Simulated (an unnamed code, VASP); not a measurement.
# GaSb: VASP beside the unnamed code, part 3 of 3

One calculation is typed for both programs; each brings its own data sets. How far apart do they land? The cell is taken from a series of runs on this material, whose earlier steps may have relaxed, scaled, displaced or heated it; both programs get it as it stands.

VASP 6.6.1 and the unnamed code.

So far: unnamed code: zone-centre phonons, LDA, pair 1; Side by side; Further runs; VASP: zone-centre phonons, LDA, pair 2; the unnamed code: zone-centre phonons, LDA, pair 2; Comparison.

## 9. VASP: zone-centre phonons, LDA, pair 3

Level of this step: LDA; plane waves and PAW (Ga_d, Sb) (VASP).

Second derivatives magnify differences that forces hide, and they need a tight electronic threshold.

Contents of INCAR:

```
SYSTEM = GaSb
PREC = Accurate
ENCUT = 500
EDIFF = 1E-08
NELM = 120
ISMEAR = 0
SIGMA = 0.01
LREAL = .FALSE.
ALGO = Normal
GGA = CA
NBANDS = 15
LORBIT = 11
LWAVE = .FALSE.
LCHARG = .FALSE.
ISIF = 2
LDIPOL = .TRUE.
IDIPOL = 3
DIPOL = 0.5 0.5 0.397
LVHAR = .TRUE.
IBRION = 8
LASPH = .TRUE.
GGA_COMPAT = .FALSE.
EFERMI = MIDGAP
NELMDL = -8
KPAR = 2
```

Contents of POSCAR:

```
GaSb
1.0
    4.3112908446      0.0000000000      0.0000000000
   -2.1556454223      3.6967201926      0.0000000000
    0.0000000000      0.0000000000     25.2000000000
Ga Sb
1 1
Direct
    0.3327621363      0.6655242726      0.4095404745
    0.6672378637      0.3344757274      0.3841103192
```

Contents of KPOINTS:

```
Automatic mesh
0
Gamma
9 9 1
0 0 0
```

Potentials, in the order of the species: Ga_d and Sb (LDA family, release 64).

On the command line:

```bash
> mpirun -np 2 vasp_std
```

Numbers of over 12 decimals in the logs are rounded to 6 here.

Output:

```text
[... set-up lines as in an earlier step ...]
 entering main loop
       N       E                     dE             d eps       ncg     rms          rms(c)
DAV:   1     0.692345037207E+02    0.69235E+02   -0.67383E+03   950   0.808E+02
DAV:   2    -0.200695566364E+01   -0.71241E+02   -0.69337E+02   955   0.164E+02
DAV:   3    -0.762501880297E+01   -0.56181E+01   -0.55998E+01   961   0.491E+01
DAV:   4    -0.782471913871E+01   -0.19970E+00   -0.19961E+00  1111   0.107E+01
[...]
DAV:  26    -0.762364178433E+01   -0.60593E-07   -0.30230E-10   683   0.101E-04    0.119E-05
DAV:  27    -0.762364179793E+01   -0.13600E-07    0.41521E-10   718   0.723E-05    0.701E-06
DAV:  28    -0.762364179944E+01   -0.15116E-08    0.49174E-10   739   0.427E-05
   1 F= -.76236418E+01 E0= -.76236418E+01  d E =0.000000E+00
 Linear response reoptimize wavefunctions to high precision
DAV:   1    -0.762364180288E+01   -0.34424E-08    0.54682E-10   858   0.223E-05
DAV:   2    -0.762364180286E+01    0.17280E-10    0.56390E-10   669   0.123E-05
 Linear response DOF=           6
 Linear response progress:
[...]
RMM:  10    -0.263511281956E-01    0.15245E-07   -0.13896E-08  1550   0.182E-04    0.818E-06
RMM:  11    -0.263511514573E-01   -0.23262E-07   -0.30110E-09  1644   0.814E-05    0.861E-06
RMM:  12    -0.263511505677E-01    0.88957E-09   -0.10774E-09  1556   0.356E-05    0.210E-06
 first order change of Fermi-energy   0.23501E-01
 force on displaced ion       2 direction 2 :   0.000  -9.687   0.029
 Linear response progress:
  Degree of freedom:   6/  6
       N       E                     dE             d eps       ncg     rms          rms(c)
RMM:   1    -0.396803062047E-01   -0.39680E-01   -0.16474E-03  1458   0.114E+00
RMM:   2    -0.397771546368E-01   -0.96848E-04   -0.19118E-03  1495   0.268E-01    0.701E-02
RMM:   3    -0.391618955849E-01    0.61526E-03   -0.78611E-04  1396   0.145E-01    0.258E-02
RMM:   4    -0.391237712962E-01    0.38124E-04   -0.11693E-04  1520   0.661E-02    0.177E-02
[...]
RMM:  20    -0.393075243952E-01   -0.89529E-07    0.18322E-11  1568   0.120E-05    0.568E-07
RMM:  21    -0.393075522306E-01   -0.27835E-07    0.19111E-11  1445   0.875E-06    0.567E-07
RMM:  22    -0.393075595378E-01   -0.73073E-08   -0.72842E-12  1361   0.829E-06    0.194E-07
 first order change of Fermi-energy  -0.12885E+01
 force on displaced ion       2 direction 3 :  -0.000   0.035  -3.972
 Linear response finished
```

Hardware: 2 MPI ranks of Intel Xeon Platinum 8488C (Sapphire Rapids), shared host.

OUTCAR, selected parts (step 9):

```text
  Total       -0.3361844     -0.0676344      0.0059508      0.0000000     -0.0002768      0.0000000
  in kB       -1.3411079     -0.2698075      0.0237388      0.0000000     -0.0011043      0.0000000
  external PRESSURE =      -0.5290589 kB  Pullay stress =       0.0000000 kB

 POSITION                                       TOTAL-FORCE (eV/Angst)
 -----------------------------------------------------------------------------------
     -0.00000      2.46026     10.32042        -0.000000     -0.000114      0.013638
      2.15565      1.23646      9.67958         0.000000      0.000114     -0.013638
 -----------------------------------------------------------------------------------
    total drift:                               -0.000000      0.000214      0.000439

[... 1 part as in an earlier step ...]

[... 1 further part left out ...]
```

## 10. The unnamed code: zone-centre phonons, LDA, pair 3

The same cell, functional (in two slightly different forms) and mesh now go to the unnamed code, which takes its cutoff from its data sets.

The cell is taken from a series of runs on this material, whose earlier steps may have relaxed, scaled, displaced or heated it; both programs get it as it stands.

Contents of input.yaml:

```yaml
crystal:
  lattice:
    - [4.3112908446, 0.0, 0.0]
    - [-2.1556454223, 3.6967201926, 0.0]
    - [0.0, 0.0, 25.2]
  atoms:
    - { symbol: Ga, position: [0.3327621363, 0.6655242726, 0.4095404745] }
    - { symbol: Sb, position: [0.6672378637, 0.3344757274, 0.3841103192] }
  periodic: [true, true, false]
kpoints:
  mp_grid: { grid: [9, 9, 1] }
hamiltonian:
  xc: lda
  pseudopotentials: { kind: paw, paw: { folder: soft_1 }, xc_functional: pbe }
scf:
  occupations: { method: fixed }
output:
  eigenvalues: true
phonons:
  method: dfpt
```

On the command line:

```bash
> dft run input.yaml --threads 4 --pin off --max-ram 16384MiB --backend cpu --events-out ev --progress --plain --runs-dir out
```

Output:

```text
[...]
Crystal: 2 atoms, lattice volume = 401.628 Å³
Basis set: ecut = 420 eV, 7823 PW (Γ), exchange–correlation on 60×60×360 points (8 copies of the dense FFT grid, shifted against one another)
Bands: 18, of which v1, the nominal top of the filled ones, is band 14 counted from 1 (13 counted from 0)
Symmetry: 2 space group operations
k-points: 25 of 81 (time reversal used)
[...]
k-point 2: bands = [... 10 lower, -14.9442, -8.7029, -6.6562, -5.9867, -3.0053, -2.0223, -0.3937, 0.2613]
  k-point 24: bands = [... 10 lower, -14.1754, -10.3994, -7.4072, -5.9456, -3.0645, -0.7872, -0.2203, 0.4269]
  ° read free of the cell's end (the report's vacuum.weakly_bound_levels)
[...]
ASR residual: 1.632e-4 → 0.000e0 eV/Å²; symmetrization residual: 2.518e-5 eV/Å²
  ASR residual per site (eV/Å²): 1.63e-4 1.27e-4
  Γ frequencies (cm⁻¹): 0.00 0.00 0.00 125.27 240.57 241.53
[...]
[key lines of the parts left out:]
SCF converged after 10 iterations
Free energy (F): -10042.080622 eV
Fermi energy:    -5.173349 eV
```

The job ended after 33 s (4 threads of Arm Neoverse V1, shared host; peak memory 1 GiB).

## 11. Comparison

What differs besides the data sets and the points named for the pairs above, as far as they apply: the data sets hold 28 valence electrons in the unnamed code (on its PAW soft_1 files) and 18 in VASP. Total energies have different zeros and are not compared.

Compared:

| quantity | unnamed code | VASP | difference |
| --- | --- | --- | --- |
| frequency 1 of the sorted lists (cm⁻¹) | 0.0 | -79.4 | +79.4 |

That frequency is where the two lists differ most. Here are all the zone-centre modes by rising frequency (cm⁻¹; imaginary ones negative). Three are rigid translations and should lie at zero:

| program | modes |
| --- | --- |
| unnamed code | 0.0, 0.0, 0.0, 125.3, 240.6, 241.5 |
| VASP | -79.4, -0.2, -0.1, 99.2, 243.0, 243.9 |

Not compared: the zone-centre modes one by one (VASP has an acoustic mode far from zero). Where the cell holds vacuum, a pressure given here is an average over it and none of the material.

## 12. What came out

| Item | Value |
| --- | --- |
| difference in frequency 1 of the sorted lists (zone-centre phonons, LDA, pair 1) | 78 cm⁻¹ |
| difference in frequency 1 of the sorted lists (zone-centre phonons, LDA, pair 2) | 79 cm⁻¹ |
| difference in frequency 1 of the sorted lists (zone-centre phonons, LDA, pair 3) | 79 cm⁻¹ |

The difference in frequency 1 of the sorted lists is 78 cm⁻¹ (zone-centre phonons, LDA, pair 1). The data sets hold unlike numbers of valence electrons (28 in the unnamed code and 18 in VASP), so part of the differences may come from the potentials. Zone-centre phonons, LDA, pair 1, VASP with the data sets Ga_d and Sb_d_GW: the difference in frequency 1 of the sorted lists goes from 78 to 211 cm⁻¹. What causes the difference of the zone-centre phonons, LDA, pair 2 pair stays open here. What causes the difference of the zone-centre phonons, LDA, pair 3 pair stays open here. How closely two codes agree says nothing of how well the functional describes the real material.

## Rerun: the dipole correction in a response run

Steps 2 and 6, named below, aren't in this part.

The input of VASP's phonon run in step 9 combines linear response (IBRION = 8) with the dipole correction (LDIPOL). VASP doesn't warn of that, but in this version the combination can spoil the modes that move atoms along the normal. The modes show it: a free slab can be moved in any direction at no cost, so three of them must be zero, yet only two lie within 10 cm⁻¹ of zero.

The rerun leaves the dipole correction out. Changes to INCAR:

```diff
-LDIPOL = .TRUE.
-IDIPOL = 3
-DIPOL = 0.5 0.5 0.397
-LVHAR = .TRUE.
-KPAR = 2
+KPAR = 4
```

KPAR shares the k points among the ranks. Before and after:

| run | LDIPOL |
| --- | --- |
| first run | on |
| rerun | off |
| finite displacements | on |

The modes in cm⁻¹, with imaginary ones negative and each column sorted, so that a row need not be the same vibration throughout:

| no. | first run | rerun | finite displacements | unnamed code, unchanged |
| --- | --- | --- | --- | --- |
| 1 | -79.4 | -0.2 | -0.2 | 0.0 |
| 2 | -0.2 | -0.2 | -0.1 | 0.0 |
| 3 | -0.1 | -0.1 | -0.1 | 0.0 |
| 4 | 99.2 | 123.7 | 123.5 | 125.3 |
| 5 | 243.0 | 243.0 | 242.9 | 240.6 |
| 6 | 243.9 | 243.9 | 243.9 | 241.5 |

Finite displacements (IBRION = 6) are an independent check, and do work with the dipole correction. Row by row, the rerun and that check differ by at most 0.2 cm⁻¹. The first run was on 2 MPI ranks of Intel Xeon Platinum 8488C (Sapphire Rapids), shared host. The new runs used another build of VASP 6.6.1, on 4 MPI ranks of AMD EPYC (Zen 4) in a virtual machine, shared host.

The same test was made on these other runs of the study (modes are numbered from the lowest):

| run | quantity | first | rerun |
| --- | --- | --- | --- |
| LDA phonon run, Ga_d + Sb, first cell vector 4.269 Å (step 2) | mode 1 (cm⁻¹) | -77.5 | -0.7 |
|  | mode 4 (cm⁻¹) | 102.3 | 128.0 |
| LDA phonon run, Ga_d + Sb_d_GW, first cell vector 4.269 Å | mode 1 (cm⁻¹) | -211.3 | -0.5 |
|  | mode 4 (cm⁻¹) | 208.0 | 129.5 |
| LDA phonon run, Ga_d + Sb, first cell vector 4.269 Å (step 6) | mode 1 (cm⁻¹) | -78.6 | -0.3 |
|  | mode 4 (cm⁻¹) | 100.7 | 125.7 |

The run with the data sets Ga_d and Sb_d_GW had the dipole correction on too, so the difference in frequency given for it above doesn't measure what the data sets change. Row by row, its rerun and the unnamed code differ by at most 1.6 cm⁻¹.

Row by row, the first run and the rerun differ most at no. 1 (-79.4 against -0.2 cm⁻¹) and no. 4 (99.2 against 123.7 cm⁻¹). Row by row, the rerun and the unnamed code differ by at most 2.5 cm⁻¹. The new values replace the first ones. Whatever else rests on the first run is still printed as it gave it, and may be off too.

[Lines on the potential files, build, host, timing and source positions are cut from VASP's logs without a mark.]

[Logs are printed without paths, hosts, clocks, repeated set-up lines and the standing remarks that a program may print on its own settings, such as how far it seeks lower states.]

[Hosts, paths, dates, database ids (printed as entryN), source tags and the programs' standing remarks are cut or masked in the printed files.]

[VASP runs that did not converge can be left out without a line of their own.]
